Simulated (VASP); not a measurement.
# RbTe4 (P4/mmm) in VASP: notebook, part 2 of 3

VASP 6.6.1.

## Step 3: Single point, PBE+D3(BJ)

This run uses another cell than the first one, of 34.28 Å³/atom, 0.930 times its volume.

Input file INCAR:

```
SYSTEM = RbTe4
PREC = Accurate
ENCUT = 520
EDIFF = 1E-6
ISMEAR = 0
SIGMA = 0.1
LREAL = .False.
LASPH = .True.
NELM = 80
ALGO = Normal
ISIF = 2
LWAVE = .False.
LCHARG = .True.
GGA = PE
IVDW = 12
LELF = .True.
LVHAR = .True.
NBANDS = 24
```

Input file KPOINTS:

```
Automatic mesh
0
Gamma
  4 4 2
  0 0 0
```

Input file POSCAR:

```
RbTe4
1.0
    4.4347432100      0.0000000000      0.0000000000
    0.0000000000      4.4347432100      0.0000000000
    0.0000000000      0.0000000000      8.7147701100
Rb Te
1 4
Direct
    0.5000000000      0.5000000000      0.0000000000
    0.5000000000      0.0000000000      0.7289217000
    0.0000000000      0.5000000000      0.7289217000
    0.5000000000      0.0000000000      0.2710783000
    0.0000000000      0.5000000000      0.2710783000
```

Potentials or basis: VASP PAW PBE potentials, release 64 (Rb_sv, Te).

The run is started by

```console
$ cat potpaw_PBE.64/Rb_sv/POTCAR potpaw_PBE.64/Te/POTCAR > POTCAR
$ mpirun -np 1 vasp_std > vasp.out
```

OUTCAR:

```text
SYSTEM = RbTe4
   PREC = Accurate
   ENCUT = 520
   EDIFF = 1E-6
   ISMEAR = 0
   LREAL = .False.
   LASPH = .True.
   NELM = 80
   ISIF = 2
   GGA = PE
   IVDW = 12
 IVDW          = 12

 ion  position               nearest neighbor table
   1  0.500  0.500  0.000-   2 3.24   3 3.24   4 3.24   5 3.24   2 3.24   4 3.24   3 3.24   5 3.24

   2  0.500  0.000  0.729-   3 3.14   3 3.14   3 3.14   3 3.14   1 3.24   1 3.24
   3  0.000  0.500  0.729-   2 3.14   2 3.14   2 3.14   2 3.14   1 3.24   1 3.24
   4  0.500  0.000  0.271-   5 3.14   5 3.14   5 3.14   5 3.14   1 3.24   1 3.24
   5  0.000  0.500  0.271-   4 3.14   4 3.14   4 3.14   4 3.14   1 3.24   1 3.24

  LATTYP: Found a simple tetragonal cell.
 ALAT       =     4.4347432100
 C/A-ratio  =     1.9651126790

  Lattice vectors:

 A1 = (   4.4347432100,   0.0000000000,   0.0000000000)
 A2 = (   0.0000000000,   4.4347432100,   0.0000000000)
 A3 = (   0.0000000000,   0.0000000000,   8.7147701100)

Analysis of symmetry for initial positions (statically):
=====================================================================
 Subroutine PRICEL returns:
 Original cell was already a primitive cell.

 Routine SETGRP: Setting up the symmetry group for a
 simple tetragonal supercell.

 Subroutine GETGRP returns: Found 16 space group operations
 (whereof 16 operations were pure point group operations)
 out of a pool of 16 trial point group operations.

The static configuration has the point symmetry D_4h.

Analysis of symmetry for dynamics (positions and initial velocities):
=====================================================================
 Subroutine PRICEL returns:
 Original cell was already a primitive cell.

 Routine SETGRP: Setting up the symmetry group for a
 simple tetragonal supercell.

 Subroutine GETGRP returns: Found 16 space group operations
 (whereof 16 operations were pure point group operations)
 out of a pool of 16 trial point group operations.

The dynamic configuration has the point symmetry D_4h.

 Subroutine INISYM returns: Found 16 space group operations
 (whereof 16 operations are pure point group operations),
 and found     1 'primitive' translations

----------------------------------------------------------------------------------------

                                     Primitive cell

  volume of cell :     171.3929

  direct lattice vectors                    reciprocal lattice vectors
     4.434743210  0.000000000  0.000000000     0.225492199  0.000000000  0.000000000
     0.000000000  4.434743210  0.000000000     0.000000000  0.225492199  0.000000000
     0.000000000  0.000000000  8.714770110     0.000000000  0.000000000  0.114747720

  length of vectors
     4.434743210  4.434743210  8.714770110     0.225492199  0.225492199  0.114747720

  position of ions in fractional coordinates (direct lattice)
     0.500000000  0.500000000  0.000000000
     0.500000000  0.000000000  0.728921700
     0.000000000  0.500000000  0.728921700
     0.500000000  0.000000000  0.271078300
     0.000000000  0.500000000  0.271078300

  ion indices of the primitive-cell ions
   primitive index   ion index
                 1           1
                 2           2
[... 33 lines left out ...]
  0.250000  0.000000  0.000000      4.000000
  0.500000  0.000000  0.000000      2.000000
  0.250000  0.250000  0.000000      4.000000
  0.500000  0.250000  0.000000      4.000000
  0.500000  0.500000  0.000000      1.000000
  0.000000  0.000000  0.500000      1.000000
  0.250000  0.000000  0.500000      4.000000
  0.500000  0.000000  0.500000      2.000000
  0.250000  0.250000  0.500000      4.000000
  0.500000  0.250000  0.500000      4.000000
  0.500000  0.500000  0.500000      1.000000
   k-points           NKPTS =     12   k-points in BZ     NKDIM =     12   number of bands    NBANDS=     24
   number of dos      NEDOS =    301   number of ions     NIONS =      5
   total plane-waves  NPLWV =  90720
   dimension x,y,z NGX =    36 NGY =   36 NGZ =   70
   dimension x,y,z NGXF=    72 NGYF=   72 NGZF=  140
   ions per type =               1   4
   NGX,Y,Z   is equivalent  to a cutoff of  13.50, 13.50, 13.35 a.u.
   NGXF,Y,Z  is equivalent  to a cutoff of  26.99, 26.99, 26.71 a.u.
 SYSTEM =  RbTe4
   PREC   = accura    normal or accurate (medium, high low for compatibility)
   ISTART =      0    job   : 0-new  1-cont  2-samecut
   ICHARG =      2    charge: 1-file 2-atom 10-const
   ISPIN  =      1    spin polarized calculation?
   LNONCOLLINEAR =      F non collinear calculations
   LSORBIT =      F    spin-orbit coupling
   LASPH  =      T    aspherical Exc in radial PAW
   ENCUT  =  520.0 eV  38.22 Ry    6.18 a.u.   8.25  8.25 16.20*2*pi/ulx,y,z
   NELM   =     80;   NELMIN=  2; NELMDL= -5     # of ELM steps
   EDIFF  = 0.1E-05   stopping-criterion for ELM
   LREAL  =      F    real-space projection
   EDIFFG = 0.1E-04   stopping-criterion for IOM
   NSW    =      0    number of steps for IOM
   IBRION =     -1    ionic relax: 0-MD 1-quasi-New 2-CG
   NFREE  =      0    steps in history (QN), initial steepest desc. (CG)
   ISIF   =      2    stress and relaxation
   ISYM   =      2    0-nonsym 1-usesym 2-fastsym
   POTIM  = 0.5000    time-step for ionic-motion
   TEBEG  =    0.0;   TEEND  =   0.0 temperature during run
   PSTRESS=    0.0 pullay stress
   NELECT =      33.0000    total number of electrons
   NUPDOWN=      -1.0000    fix difference up-down
   EMIN   =  10.00;   EMAX   =-10.00  energy-range for DOS
   EFERMI =   0.00;   METHOD = LEGACY
   ISMEAR =     0;   SIGMA  =   0.10  broadening in eV -4-tet -1-fermi 0-gaus
   EFERMI_NEDOS =   21; number of points for ismear=-14 and -15
   IALGO  =     38    algorithm
   IMIX   =      4    mixing-type and parameters
     AMIX     =   0.40;   BMIX     =  1.00
     AMIX_MAG =   1.60;   BMIX_MAG =  1.00
  volume/ion in A,a.u.               =      34.28       231.32
  Fermi-wavevector in a.u.,A,eV,Ry     =   0.945327  1.786408 12.158741  0.893642
  Thomas-Fermi vector in A             =   2.073217
   LORBIT       =      0    0 simple, 1 ext, 2 COOP (PROOUT), +10 PAW based schemes
   GGA     = PE    functional components
   LHFCALC =     F    Hartree Fock is set to
   AEXX    =    0.0000 exact exchange contribution
   IVDW    =    12    specifies the selected vdW correction
   LEPSILON=     F    determine dielectric tensor
   LRPA    =     F    only Hartree local field effects (RPA)
 non-spin polarized calculation
 Gauss-broadening in eV      SIGMA  =   0.10
  energy-cutoff  :      520.00
  volume of cell :      171.39
 maximum number of plane-waves:      4648
 NGX is ok and might be reduce to    36
   NGX = 17   NGY = 17   NGZ = 33

 number of electron      32.9999994 magnetization

 Free energy of the ion-electron system (eV)
  ---------------------------------------------------
  ext. energy  EPLUGINS =         0.00000000
  ---------------------------------------------------
  free energy    TOTEN  =       -13.63730211 eV

  energy without entropy =      -13.62578591  energy(sigma->0) =      -13.63154401

 E-fermi :   4.4490     XC(G=0):  -8.7707

 val. band max:        4.4017282347   @ k =   0.2500   0.0000   0.5000
 cond. band min:       4.5663613027   @ k =   0.2500   0.2500   0.0000
 fundamental gap:      0.1646330680
 Fermi energy:         4.4489749689

 k-point     1 :       0.0000    0.0000    0.0000
  band No.  band energies     occupation
      1     -21.7564      2.00000
      2      -8.4486      2.00000
      3      -8.1165      2.00000
      4      -5.9813      2.00000
      5      -5.9813      2.00000
      6      -5.5806      2.00000
[... 313 lines left out ...]
     23       9.3547      0.00000
     24      10.2700      0.00000

------------------------ aborting loop because EDIFF is reached ----------------------------------------

 Edisp (eV)   -1.90118

 E8    (eV) :    -0.8992

  FORCE on cell =-STRESS in cart. coord.  units (eV):
  Direction    XX          YY          ZZ          XY          YZ          ZX
  --------------------------------------------------------------------------------------
  -------------------------------------------------------------------------------------
  Total       1.06228     1.06228     8.48859     0.00000     0.00000     0.00000
  in kB       9.93016     9.93016    79.35112     0.00000     0.00000     0.00000
  external pressure =       33.07 kB  Pullay stress =        0.00 kB

 VOLUME and BASIS-vectors are now :
 -----------------------------------------------------------------------------
  energy-cutoff  :      520.00
  volume of cell :      171.39
      direct lattice vectors                 reciprocal lattice vectors
     4.434743210  0.000000000  0.000000000     0.225492199  0.000000000  0.000000000
     0.000000000  4.434743210  0.000000000     0.000000000  0.225492199  0.000000000
     0.000000000  0.000000000  8.714770110     0.000000000  0.000000000  0.114747720

 POSITION                                       TOTAL-FORCE (eV/Angst)
 -----------------------------------------------------------------------------------
      2.21737      2.21737      0.00000         0.000000     -0.000000      0.000000
      2.21737      0.00000      6.35239         0.000000      0.000000     -1.158996
      0.00000      2.21737      6.35239        -0.000000     -0.000000     -1.158996
      2.21737      0.00000      2.36239        -0.000000      0.000000      1.158996
      0.00000      2.21737      2.36239        -0.000000     -0.000000      1.158996
 -----------------------------------------------------------------------------------
    total drift:                                0.000000      0.000000      0.000000

  FREE ENERGIE OF THE ION-ELECTRON SYSTEM (eV)
  ---------------------------------------------------
  free  energy   TOTEN  =       -15.5384786318 eV

  energy  without entropy=      -15.5269624230  energy(sigma->0) =      -15.53272053
```

OSZICAR:

```text
N       E                     dE             d eps       ncg     rms          rms(c)
DAV:   1     0.180330396009E+03    0.18033E+03   -0.12470E+04   576   0.111E+03
DAV:   2     0.173870028251E+01   -0.17859E+03   -0.16957E+03   760   0.198E+02
DAV:   3    -0.130731935053E+02   -0.14812E+02   -0.14705E+02   824   0.579E+01
DAV:   4    -0.137783376898E+02   -0.70514E+00   -0.70403E+00   912   0.103E+01
DAV:   5    -0.137900588245E+02   -0.11721E-01   -0.11721E-01   808   0.112E+00    0.147E+01
DAV:   6    -0.136511132570E+02    0.13895E+00   -0.20060E-01   664   0.222E+00    0.858E+00
DAV:   7    -0.136365706544E+02    0.14543E-01   -0.25658E-01   680   0.236E+00    0.108E+00
DAV:   8    -0.136369355517E+02   -0.36490E-03   -0.55344E-02   624   0.110E+00    0.414E-01
DAV:   9    -0.136369560341E+02   -0.20482E-04   -0.25273E-03   752   0.260E-01    0.204E-01
DAV:  10    -0.136372360049E+02   -0.27997E-03   -0.13486E-03   672   0.190E-01    0.452E-02
DAV:  11    -0.136372620720E+02   -0.26067E-04   -0.14201E-04   736   0.620E-02    0.294E-02
DAV:  12    -0.136372810289E+02   -0.18957E-04   -0.42063E-05   680   0.363E-02    0.220E-02
DAV:  13    -0.136373023092E+02   -0.21280E-04   -0.34221E-05   720   0.259E-02    0.123E-02
DAV:  14    -0.136373021141E+02    0.19501E-06   -0.17104E-06   648   0.801E-03
   1 F= -.15538479E+02 E0= -.15532721E+02  d E =-.115162E-01
```

stdout:

```text
POSCAR found type information on POSCAR RbTe
 POSCAR found :  2 types and       5 ions
 scaLAPACK will be used
 LDA part: xc-table for (Slater+PW92), standard interpolation
 POSCAR, INCAR and KPOINTS ok, starting setup
 FFT: planning ... GRIDC
 FFT: planning ... GRID_SOFT
 FFT: planning ... GRID
 WAVECAR not read
 entering main loop
```

It took 28 s on 1 thread of Intel Xeon 6975P-C (Granite Rapids), shared host; peak memory 0.29 GiB.

Results:

| Quantity | Value |
| --- | --- |
| Free energy | -15.5385 eV |
| Pressure | 3.3 GPa |
| Largest force | 1.159 eV/Å |
| Band gap on the k mesh | none (metal or under the smearing width) |
| Dispersion energy per atom | -0.380 eV |

Forces in eV/Å, atoms in the order of the input:
```
Rb   0.000  0.000  0.000
Te   0.000  0.000 -1.159
Te   0.000  0.000 -1.159
Te   0.000  0.000  1.159
Te   0.000  0.000  1.159
```

Levels at points of the mesh, in eV from the Fermi level:
```tsv
k point	band 13	band 14	band 15	band 16	band 17	band 18	band 19	band 20
(0.00, 0.00, 0.00)	-3.38	-1.55	-0.58	1.22	2.18	2.51	2.51	2.52
(0.50, 0.00, 0.00)	-1.41	-1.36	-1.26	-1.12	-0.97	-0.94	-0.82	-0.06
(0.50, 0.50, 0.00)	-1.51	-1.51	-0.67	-0.67	2.48	3.75	3.94	4.07
(0.00, 0.00, 0.50)	-2.95	-2.73	0.14	0.23	2.38	2.38	2.65	2.65
(0.50, 0.00, 0.50)	-1.42	-1.37	-1.25	-1.07	-1.03	-0.95	-0.79	-0.78
(0.50, 0.50, 0.50)	-1.78	-1.78	-0.42	-0.42	3.07	3.85	3.96	4.16
```

Caveat: the k mesh is coarse (spacing up to 0.36 Å⁻¹), so the values aren't converged; pairwise dispersion overbinds metals, which lowers pressure and volume; forces of over 1 eV/Å show positions far from the minimum, so gaps and moduli don't describe the material at rest. Spin-orbit coupling is left out, which matters for the levels of Te.

## Step 4: Single point, PBE+D3(BJ)

Input file INCAR:

```
SYSTEM = RbTe4
PREC = Accurate
ENCUT = 520
EDIFF = 1E-6
ISMEAR = 0
SIGMA = 0.1
LREAL = .FALSE.
LASPH = .TRUE.
NELM = 60
ALGO = Normal
ISIF = 2
LWAVE = .FALSE.
LCHARG = .FALSE.
GGA = PE
IVDW = 12
NBANDS = 24
```

Input file KPOINTS:

```
Automatic mesh
0
G
  8 8 4
  0 0 0
```

Input file POSCAR:

```
RbTe4
1.0
    4.3480951112      0.0000000000      0.0000000000
    0.0000000000      4.3480951112      0.0000000000
    0.0000000000      0.0000000000      9.7509707172
Rb Te
1 4
Direct
    0.5000000000      0.5000000000      0.0000000000
    0.5000000000      0.0000000000      0.6892188900
    0.0000000000      0.5000000000      0.6892188900
    0.5000000000      0.0000000000      0.3107811100
    0.0000000000      0.5000000000      0.3107811100
```

The run is started by

```console
$ cat potpaw_PBE.64/Rb_sv/POTCAR potpaw_PBE.64/Te/POTCAR > POTCAR
$ mpirun -np 1 vasp_std > vasp.out
```

Run time: 3.1 min. Hardware: 1 thread of Intel Xeon Platinum 8488C (Sapphire Rapids), shared host; peak memory 0.37 GiB.

Results (log left out):

```yaml
Free_energy: -16.6921 eV
Pressure: 0.0 GPa
Band_gap_on_the_k_mesh: none (metal or under the smearing width)
Dispersion_energy_per_atom: -0.362 eV
```

Forces on the atoms (eV/Å):
```
Rb   0.000  0.000  0.000
Te   0.000  0.000 -0.003
Te   0.000  0.000 -0.003
Te   0.000  0.000  0.003
Te   0.000  0.000  0.003
```

Levels at points of the mesh, in eV from the Fermi level:
```csv
k point,band 12,band 13,band 14,band 15,band 16,band 17,band 18,band 19,band 20,band 21
"(0.00, 0.00, 0.00)",-3.49,-3.49,-2.20,-0.36,1.38,1.50,2.74,2.74,2.85,2.95
"(0.50, 0.00, 0.00)",-1.58,-1.41,-1.30,-1.25,-1.13,-1.07,-0.86,-0.78,-0.64,3.40
"(0.50, 0.50, 0.00)",-5.17,-2.08,-2.08,-0.67,-0.67,2.20,2.95,4.41,4.49,4.66
"(0.00, 0.00, 0.50)",-3.45,-3.45,-2.77,-0.18,1.01,2.18,2.71,2.71,2.98,2.99
"(0.50, 0.00, 0.50)",-1.57,-1.34,-1.31,-1.18,-1.16,-1.12,-0.93,-0.93,-0.80,4.09
"(0.50, 0.50, 0.50)",-5.21,-2.21,-2.21,-0.48,-0.48,2.65,3.43,3.74,4.34,4.43
```

Caveat: pairwise dispersion overbinds metals, which lowers pressure and volume.

(Continued in part 3 of 3.)

The «fundamental gap» in VASP's log is the distance between the sampled levels on either side of the Fermi energy, which even a metal has on a finite mesh.

In VASP's log, the TOTEN of an electronic step leaves out the dispersion correction, which the final TOTEN includes.
